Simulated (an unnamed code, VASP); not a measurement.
# GaP in two plane-wave programs

Aim: how closely do two programs agree when they are given the same cell, functional and k mesh? The cell is taken from a series of runs on this material, whose earlier steps may have relaxed, scaled, displaced or heated it; both programs get it as it stands.

Method: plane waves, with VASP 6.6.1 beside it; PBE and r2SCAN, in the unnamed code.

## Step 1: Starting point

The structure is cubic, space group F-43m (No. 216). Conventional cell: a = 5.451 Å, b = 5.451 Å, c = 5.451 Å, α = 90.00°, β = 90.00°, γ = 90.00°. Nearest to Ga lie 4 P at 2.36 Å. Nearest to P lie 4 Ga at 2.36 Å. Farther neighbours are not listed.

As a file:

```xyz
2
Lattice="0.0000 2.7252 2.7252 2.7252 0.0000 2.7252 2.7252 2.7252 0.0000" Properties=species:S:1:pos:R:3 pbc="T T T"
Ga    0.0000    0.0000    0.0000
P     1.3626    1.3626    1.3626
```

## Step 2: VASP: dielectric response, PBE

The response to a field tests empty states and converges slowly with the mesh.

Lines of VASP's logs that name or quote its potential files are left out.

Contents of INCAR:

```
SYSTEM = GaP
PREC = Accurate
ENCUT = 400
EDIFF = 1E-08
NELM = 120
ISMEAR = 0
SIGMA = 0.01
LREAL = .FALSE.
ALGO = Normal
GGA = PE
NBANDS = 15
LORBIT = 11
LWAVE = .FALSE.
LCHARG = .FALSE.
ISIF = 2
LEPSILON = .TRUE.
LASPH = .TRUE.
GGA_COMPAT = .FALSE.
EFERMI = MIDGAP
KPAR = 2
```

Contents of POSCAR:

```
GaP
1.0
    0.0000000000      2.7252500000      2.7252500000
    2.7252500000      0.0000000000      2.7252500000
    2.7252500000      2.7252500000      0.0000000000
Ga P
1 1
Direct
    0.0000000000      0.0000000000      0.0000000000
    0.2500000000      0.2500000000      0.2500000000
```

Contents of KPOINTS:

```
Automatic mesh
0
Gamma
6 6 6
0 0 0
```

Potentials, in the order of the species: Ga_d and P (PBE family, release 64).

Started as:

```sh
> mpirun -np 2 vasp_std
```

Numbers of over 12 decimals in the logs are rounded to 6 here.

Log:

```text
[banner, memory and clock lines left out]
running    2 mpi-ranks, on    1 nodes
 distrk:  each k-point on    1 cores,    2 groups
 distr:  one band on    1 cores,    1 groups

 POSCAR found type information on POSCAR GaP
 POSCAR found :  2 types and       2 ions
 LDA part: xc-table for (Slater+PW92), standard interpolation
 POSCAR, INCAR and KPOINTS ok, starting setup
 FFT: planning ... GRIDC
 FFT: planning ... GRID_SOFT
 FFT: planning ... GRID
 WAVECAR not read
 entering main loop
       N       E                     dE             d eps       ncg     rms          rms(c)
DAV:   1     0.725123163195E+02    0.72512E+02   -0.80833E+03   480   0.153E+03
DAV:   2    -0.396863489218E+01   -0.76481E+02   -0.73231E+02   529   0.280E+02
DAV:   3    -0.929688315063E+01   -0.53282E+01   -0.53131E+01   641   0.646E+01
DAV:   4    -0.937232537966E+01   -0.75442E-01   -0.75430E-01   557   0.829E+00
DAV:   5    -0.937423733942E+01   -0.19120E-02   -0.19119E-02   650   0.113E+00    0.425E+00
DAV:   6    -0.912774854370E+01    0.24649E+00   -0.40244E-01   741   0.111E+01    0.281E+00
DAV:   7    -0.910030312723E+01    0.27445E-01   -0.10229E-01   623   0.220E+00    0.113E+00
DAV:   8    -0.910071946647E+01   -0.41634E-03   -0.14436E-02   600   0.154E+00    0.187E-01
DAV:   9    -0.910112090531E+01   -0.40144E-03   -0.14760E-03   637   0.576E-01    0.862E-02
DAV:  10    -0.910118853441E+01   -0.67629E-04   -0.11503E-04   732   0.112E-01    0.405E-02
DAV:  11    -0.910126237022E+01   -0.73836E-04   -0.10238E-04   536   0.869E-02    0.522E-03
DAV:  12    -0.910126198637E+01    0.38384E-06   -0.31260E-06   616   0.237E-02    0.302E-03
DAV:  13    -0.910126233093E+01   -0.34456E-06   -0.97043E-07   613   0.832E-03    0.190E-03
DAV:  14    -0.910126233049E+01    0.44292E-09   -0.37407E-08   605   0.180E-03
   1 F= -.91012623E+01 E0= -.91012623E+01  d E =0.000000E+00
 Linear response reoptimize wavefunctions to high precision
DAV:   1    -0.910126233151E+01   -0.10186E-08   -0.43147E-09   592   0.478E-04
DAV:   2    -0.910126233158E+01   -0.70941E-10   -0.15679E-10   366   0.101E-04
 Linear response G [H, r] |phi>, progress :
  Direction:   1
       N       E                     dE             d eps       ncg     rms
RMM:   1    -0.403518185868E+02   -0.40352E+02    0.17541E+02   565   0.233E+02
RMM:   2    -0.519649240581E+02   -0.11613E+02   -0.22421E+01   998   0.337E+01
RMM:   3    -0.525945132895E+02   -0.62959E+00   -0.19270E+00   975   0.830E+00
RMM:   4    -0.526129776533E+02   -0.18464E-01   -0.12158E-01  1022   0.216E+00
RMM:   5    -0.526131187806E+02   -0.14113E-03   -0.11306E-02  1035   0.596E-01
RMM:   6    -0.526130701191E+02    0.48662E-04   -0.61635E-04  1047   0.195E-01
RMM:   7    -0.526131340479E+02   -0.63929E-04   -0.25157E-04  1021   0.684E-02
RMM:   8    -0.526131272582E+02    0.67897E-05   -0.13168E-05  1040   0.256E-02
RMM:   9    -0.526131290884E+02   -0.18302E-05   -0.67069E-06  1036   0.108E-02
RMM:  10    -0.526131293220E+02   -0.23357E-06   -0.55501E-07  1022   0.478E-03
RMM:  11    -0.526131292451E+02    0.76809E-07    0.33266E-06   905   0.218E-03
RMM:  12    -0.526131292883E+02   -0.43175E-07   -0.96386E-08   776   0.101E-03
RMM:  13    -0.526131292905E+02   -0.21324E-08   -0.70422E-08   650   0.457E-04
 Linear response G [H, r] |phi>, progress :
  Direction:   2
       N       E                     dE             d eps       ncg     rms
RMM:   1    -0.394660165278E+02   -0.39466E+02    0.14598E+02   569   0.231E+02
RMM:   2    -0.523245286024E+02   -0.12859E+02   -0.16707E+01   992   0.329E+01
RMM:   3    -0.534826235155E+02   -0.11581E+01   -0.18526E+00   965   0.821E+00
RMM:   4    -0.535000754450E+02   -0.17452E-01   -0.13967E-01  1021   0.232E+00
RMM:   5    -0.535005725677E+02   -0.49712E-03   -0.13360E-02  1034   0.620E-01
RMM:   6    -0.535004604143E+02    0.11215E-03   -0.39450E-04  1041   0.202E-01
RMM:   7    -0.535005555235E+02   -0.95109E-04   -0.28445E-04  1031   0.683E-02
RMM:   8    -0.535005460137E+02    0.95098E-05   -0.84609E-06  1050   0.257E-02
RMM:   9    -0.535005488738E+02   -0.28601E-05   -0.81856E-06  1032   0.107E-02
RMM:  10    -0.535005487992E+02    0.74577E-07   -0.10104E-06  1017   0.471E-03
RMM:  11    -0.535005488500E+02   -0.50788E-07   -0.43992E-07   914   0.219E-03
RMM:  12    -0.535005488546E+02   -0.45875E-08   -0.19362E-07   778   0.943E-04
RMM:  13    -0.535005488610E+02   -0.63707E-08   -0.15357E-07   634   0.460E-04
RMM:  14    -0.535005488499E+02    0.11009E-07   -0.41870E-08   513   0.276E-04
RMM:  15    -0.535005488554E+02   -0.54460E-08   -0.10242E-07   479   0.204E-04
RMM:  16    -0.535005488517E+02    0.36884E-08   -0.19312E-08   463   0.169E-04
 Linear response G [H, r] |phi>, progress :
  Direction:   3
       N       E                     dE             d eps       ncg     rms
RMM:   1    -0.336543686083E+02   -0.33654E+02    0.22629E+02   560   0.224E+02
RMM:   2    -0.372944888567E+02   -0.36401E+01   -0.27149E+01   957   0.295E+01
RMM:   3    -0.368907860058E+02    0.40370E+00   -0.14713E+00   991   0.751E+00
RMM:   4    -0.369127434698E+02   -0.21957E-01   -0.13156E-01  1016   0.216E+00
RMM:   5    -0.369128713111E+02   -0.12784E-03   -0.91830E-03  1037   0.618E-01
RMM:   6    -0.369130307626E+02   -0.15945E-03   -0.13995E-03  1044   0.225E-01
RMM:   7    -0.369130391462E+02   -0.83836E-05   -0.22598E-04  1046   0.877E-02
[...]
RMM:   4    -0.169029750363E+01   -0.24977E-03   -0.61538E-04  1019   0.125E-01
RMM:   5    -0.169030007796E+01   -0.25743E-05   -0.33520E-05  1023   0.370E-02
RMM:   6    -0.169030120843E+01   -0.11305E-05   -0.56632E-06  1019   0.118E-02
RMM:   7    -0.169030117774E+01    0.30687E-07    0.18224E-07  1033   0.404E-03
RMM:   8    -0.169030126620E+01   -0.88454E-07   -0.13470E-07  1010   0.141E-03
RMM:   9    -0.169030125463E+01    0.11572E-07    0.63860E-08   900   0.456E-04
RMM:  10    -0.169030126106E+01   -0.64371E-08    0.68609E-09   747   0.169E-04
 change of polarisation eV/A/(eV/A) component  2 :     1.813     3.381    -0.541
 dielectric tensor                  component  2 :     8.106    16.112    -2.418
 Linear response to external field (no local field effect), progress :
  Direction:   3
       N       E                     dE             d eps       ncg     rms          rms(c)
RMM:   1    -0.173463404895E+00   -0.17346E+00    0.20026E+00   532   0.631E+00
RMM:   2    -0.795036522312E+00   -0.62157E+00   -0.55438E-02   945   0.146E+00
RMM:   3    -0.796983881332E+00   -0.19474E-02   -0.14853E-02   973   0.453E-01
RMM:   4    -0.797119849997E+00   -0.13597E-03   -0.47663E-04  1016   0.114E-01
RMM:   5    -0.797125771160E+00   -0.59212E-05   -0.27665E-05   984   0.295E-02
RMM:   6    -0.797125229235E+00    0.54193E-06   -0.66099E-07  1017   0.994E-03
RMM:   7    -0.797125574000E+00   -0.34477E-06   -0.70067E-07   980   0.327E-03
RMM:   8    -0.797125498257E+00    0.75743E-07    0.36746E-07   954   0.122E-03
RMM:   9    -0.797125544003E+00   -0.45746E-07   -0.48353E-08   804   0.441E-04
RMM:  10    -0.797125533733E+00    0.10270E-07    0.61188E-08   683   0.187E-04
RMM:  11    -0.797125540393E+00   -0.66596E-08   -0.44779E-09   456   0.874E-05
 change of polarisation eV/A/(eV/A) component  3 :     0.506    -0.541     1.594
 dielectric tensor                  component  3 :     2.260    -2.417     8.126
 Linear response to external field, progress :
  Direction:   1
       N       E                     dE             d eps       ncg     rms          rms(c)
RMM:   1    -0.206083732036E+00   -0.20608E+00    0.49643E+00  1522   0.820E+00
RMM:   2    -0.138384446070E+01   -0.11778E+01   -0.72673E-02  2734   0.174E+00    0.157E+00
RMM:   3    -0.135595022813E+01    0.27894E-01   -0.30166E-02  2746   0.998E-01    0.946E-01
RMM:   4    -0.140729160861E+01   -0.51341E-01   -0.27841E-02  2797   0.980E-01    0.190E-01
RMM:   5    -0.142403734839E+01   -0.16746E-01   -0.18039E-03  2851   0.282E-01    0.416E-02
RMM:   6    -0.143051917665E+01   -0.64818E-02   -0.17257E-04  2841   0.983E-02    0.330E-02
RMM:   7    -0.143124738762E+01   -0.72821E-03   -0.72400E-05  2714   0.394E-02    0.292E-03
RMM:   8    -0.143159131829E+01   -0.34393E-03   -0.40122E-06  2989   0.132E-02    0.194E-03
RMM:   9    -0.143156383117E+01    0.27487E-04   -0.62555E-06  2822   0.507E-03    0.737E-04
RMM:  10    -0.143156371998E+01    0.11118E-06   -0.36635E-07  2873   0.196E-03    0.232E-04
RMM:  11    -0.143155682251E+01    0.68975E-05   -0.91855E-07  2832   0.854E-04    0.141E-04
RMM:  12    -0.143155442711E+01    0.23954E-05   -0.11400E-07  2710   0.329E-04    0.539E-05
RMM:  13    -0.143155394723E+01    0.47988E-06   -0.18743E-08  1526   0.112E-04    0.557E-06
 change of polarisation eV/A/(eV/A) component  1 :     2.660     0.984     0.337
 dielectric tensor                  component  1 :    12.889     4.400     1.507
 Linear response to external field, progress :
  Direction:   2
       N       E                     dE             d eps       ncg     rms          rms(c)
RMM:   1    -0.206072593112E+00   -0.20607E+00    0.49645E+00  1522   0.820E+00
RMM:   2    -0.138382399489E+01   -0.11778E+01   -0.72630E-02  2735   0.174E+00    0.157E+00
RMM:   3    -0.135594446246E+01    0.27880E-01   -0.30142E-02  2745   0.998E-01    0.946E-01
RMM:   4    -0.140727619031E+01   -0.51332E-01   -0.27754E-02  2798   0.980E-01    0.190E-01
RMM:   5    -0.142404762236E+01   -0.16771E-01   -0.17925E-03  2846   0.282E-01    0.416E-02
RMM:   6    -0.143051701539E+01   -0.64694E-02   -0.18771E-04  2839   0.983E-02    0.330E-02
RMM:   7    -0.143124891025E+01   -0.73189E-03   -0.51000E-05  2715   0.394E-02    0.288E-03
RMM:   8    -0.143158928124E+01   -0.34037E-03   -0.21188E-06  2981   0.132E-02    0.193E-03
RMM:   9    -0.143156247921E+01    0.26802E-04   -0.31803E-06  2821   0.511E-03    0.731E-04
RMM:  10    -0.143156293561E+01   -0.45640E-06   -0.19396E-07  2873   0.198E-03    0.227E-04
RMM:  11    -0.143155661467E+01    0.63209E-05   -0.68386E-07  2859   0.869E-04    0.147E-04
RMM:  12    -0.143155390279E+01    0.27119E-05    0.83126E-08  2729   0.337E-04    0.530E-05
RMM:  13    -0.143155344224E+01    0.46055E-06    0.12214E-07  1548   0.115E-04    0.596E-06
 change of polarisation eV/A/(eV/A) component  2 :     0.984     2.660     0.317
 dielectric tensor                  component  2 :     4.399    12.889     1.417
 Linear response to external field, progress :
  Direction:   3
       N       E                     dE             d eps       ncg     rms          rms(c)
RMM:   1    -0.203876687622E+00   -0.20388E+00    0.49864E+00  1521   0.820E+00
RMM:   2    -0.138384140645E+01   -0.11800E+01   -0.73143E-02  2733   0.174E+00    0.157E+00
RMM:   3    -0.135596120696E+01    0.27880E-01   -0.30069E-02  2751   0.997E-01    0.946E-01
RMM:   4    -0.140729919099E+01   -0.51338E-01   -0.27728E-02  2793   0.979E-01    0.190E-01
RMM:   5    -0.142403404331E+01   -0.16735E-01   -0.18905E-03  2849   0.281E-01    0.418E-02
RMM:   6    -0.143052363936E+01   -0.64896E-02   -0.20583E-04  2841   0.981E-02    0.330E-02
RMM:   7    -0.143125063278E+01   -0.72699E-03   -0.62621E-05  2713   0.393E-02    0.286E-03
RMM:   8    -0.143159124450E+01   -0.34061E-03   -0.23565E-06  2986   0.132E-02    0.194E-03
RMM:   9    -0.143156348828E+01    0.27756E-04   -0.47729E-06  2818   0.507E-03    0.734E-04
RMM:  10    -0.143156376393E+01   -0.27565E-06   -0.62093E-07  2862   0.196E-03    0.229E-04
RMM:  11    -0.143155678325E+01    0.69807E-05   -0.69669E-07  2842   0.856E-04    0.141E-04
RMM:  12    -0.143155438728E+01    0.23960E-05    0.64691E-08  2720   0.329E-04    0.539E-05
RMM:  13    -0.143155391759E+01    0.46969E-06    0.90933E-08  1539   0.113E-04    0.581E-06
 change of polarisation eV/A/(eV/A) component  3 :     0.769     0.553     2.660
 dielectric tensor                  component  3 :     3.435     2.471    12.889
 Born effective charges drift removed
```

Parts of OUTCAR (step 2):

```text
ion  position               nearest neighbor table
   1  0.000  0.000  0.000-   2 2.36   2 2.36   2 2.36   2 2.36
   2  0.250  0.250  0.250-   1 2.36   1 2.36   1 2.36   1 2.36

  LATTYP: Found a face centered cubic cell.
 ALAT       =     5.4505000000

 Subroutine GETGRP returns: Found 24 space group operations
 (whereof 24 operations were pure point group operations)

The static configuration has the point symmetry T_d .

 Found     16 irreducible k-points:

   k-points           NKPTS =     16   k-points in BZ     NKDIM =     16   number of bands    NBANDS=     15

   dimension x,y,z NGX =    28 NGY =   28 NGZ =   28
   dimension x,y,z NGXF=    56 NGYF=   56 NGZF=   56

   ENCUT  =  400.0 eV  29.40 Ry    5.42 a.u.   6.29  6.29  6.29*2*pi/ulx,y,z

   NELECT =      18.0000    total number of electrons

 k-points in reciprocal lattice and weights: Automatic mesh
   0.00000000  0.00000000  0.00000000       0.005
   0.16666667  0.00000000  0.00000000       0.037
   0.33333333  0.00000000  0.00000000       0.037
   0.50000000  0.00000000  0.00000000       0.019
   0.16666667  0.16666667  0.00000000       0.028
   0.33333333  0.16666667  0.00000000       0.111
   0.50000000  0.16666667  0.00000000       0.111
  -0.33333333  0.16666667  0.00000000       0.111
  -0.16666667  0.16666667  0.00000000       0.056
[...]
-0.33333333  0.33333333  0.16666667       0.111
  -0.33333333  0.50000000  0.16666667       0.056

 average (electrostatic) potential at core
       1 -65.3831       2 -83.3881

  Total        0.5833249      0.5833249      0.5833249      0.0000000      0.0000000      0.0000000
  in kB       23.0872427     23.0872427     23.0872427      0.0000000      0.0000000      0.0000000
  external PRESSURE =      23.0872427 kB  Pullay stress =       0.0000000 kB

  energy-cutoff  :      400.00
  volume of cell :       40.48
      direct lattice vectors                 reciprocal lattice vectors
     0.000000000  2.725250000  2.725250000    -0.183469406  0.183469406  0.183469406
     2.725250000  0.000000000  2.725250000     0.183469406 -0.183469406  0.183469406
     2.725250000  2.725250000  0.000000000     0.183469406  0.183469406 -0.183469406

 POSITION                                       TOTAL-FORCE (eV/Angst)
 -----------------------------------------------------------------------------------
      0.00000      0.00000      0.00000         0.000000      0.000000      0.000000
      1.36262      1.36262      1.36262        -0.000000     -0.000000     -0.000000
 -----------------------------------------------------------------------------------
    total drift:                                0.000001      0.000001      0.000001

 MACROSCOPIC STATIC DIELECTRIC TENSOR (including local field effects in DFT)
 ------------------------------------------------------
          12.889377     0.000000     0.000000
          -0.000000    12.889377    -0.000000
           0.000000     0.000000    12.889377
 ------------------------------------------------------

 PIEZOELECTRIC TENSOR (including local field effects)  for field in x, y, z        (C/m^2)
          XX          YY          ZZ          XY          YZ          ZX
  --------------------------------------------------------------------------------
  x     0.00000     0.00000    -0.00000     0.00000    -0.86286    -0.00000
  y     0.00000     0.00000     0.00000    -0.00000     0.00000    -0.86286
  z     0.00000     0.00000     0.00000    -0.86286     0.00000    -0.00000

 BORN EFFECTIVE CHARGES (including local field effects) (in |e|, cummulative output)
 ---------------------------------------------------------------------------------
 ion    1
    1     2.36116     0.00000     0.00000
    2     0.00000     2.36116     0.00000
    3    -0.00000     0.00000     2.36116
 ion    2
    1    -2.36116     0.00000     0.00000
    2     0.00000    -2.36116    -0.00000
    3     0.00000    -0.00000    -2.36116
```

## Correction: too coarse a k mesh for the dielectric tensor

The dielectric tensor of VASP's dielectric run in step 2 comes from a 6×6×6 mesh. It converges far more slowly with the k mesh than the energy does, because the transitions with the least energy weigh most and often lie in a small part of the zone. VASP doesn't warn of that, so only denser meshes can show it.

The rerun has a denser mesh.

KPOINTS:

```
Automatic mesh
0
Gamma
18 18 18
0 0 0
```

VASP rounds the bands to 16 for these ranks. The runs of the test:

| run | k mesh | ε∞ xx | Born charge xx of the first Ga (e) | Born charge xx of the first P (e) |
| --- | --- | --- | --- | --- |
| first run | 6×6×6 | 12.889 | 2.361 | -2.361 |
| the same again | 6×6×6 | 12.889 | 2.361 | -2.361 |
| test | 9×9×9 | 10.839 | 2.195 | -2.195 |
| test | 12×12×12 | 10.463 | 2.172 | -2.172 |
| rerun | 18×18×18 | 10.368 | 2.167 | -2.167 |

The last step of the series changes these results by at most 0.096 in ε∞ and 0.005 e, which is about how well the rerun is converged in this setting. The first run was on 2 MPI ranks of Intel Xeon Platinum 8259CL at 2.50GHz (Skylake/Cascade Lake), shared host. The new runs used another build of VASP 6.6.1, on 16 MPI ranks of AMD EPYC (Zen 3) in a virtual machine, shared host.

ε∞ xx goes from 12.889 to 10.368 (-19.6 %), the Born charge xx of the first Ga goes from 2.361 to 2.167 e (-8.2 %) and the Born charge xx of the first P goes from -2.361 to -2.167 e (-8.2 %). The new values replace the first ones. The other numbers above are still those of the first settings.

(Continued in part 2 of 2.)

[Lines on the potential files, build, host, timing and source positions are cut from VASP's logs without a mark.]

[Logs are printed without paths, hosts, clocks, repeated set-up lines and the standing remarks that a program may print on its own settings, such as how far it seeks lower states.]

[Hosts, paths, dates, database ids (printed as entryN), source tags and the programs' standing remarks are cut or masked in the printed files.]

[VASP runs that did not converge can be left out without a line of their own.]
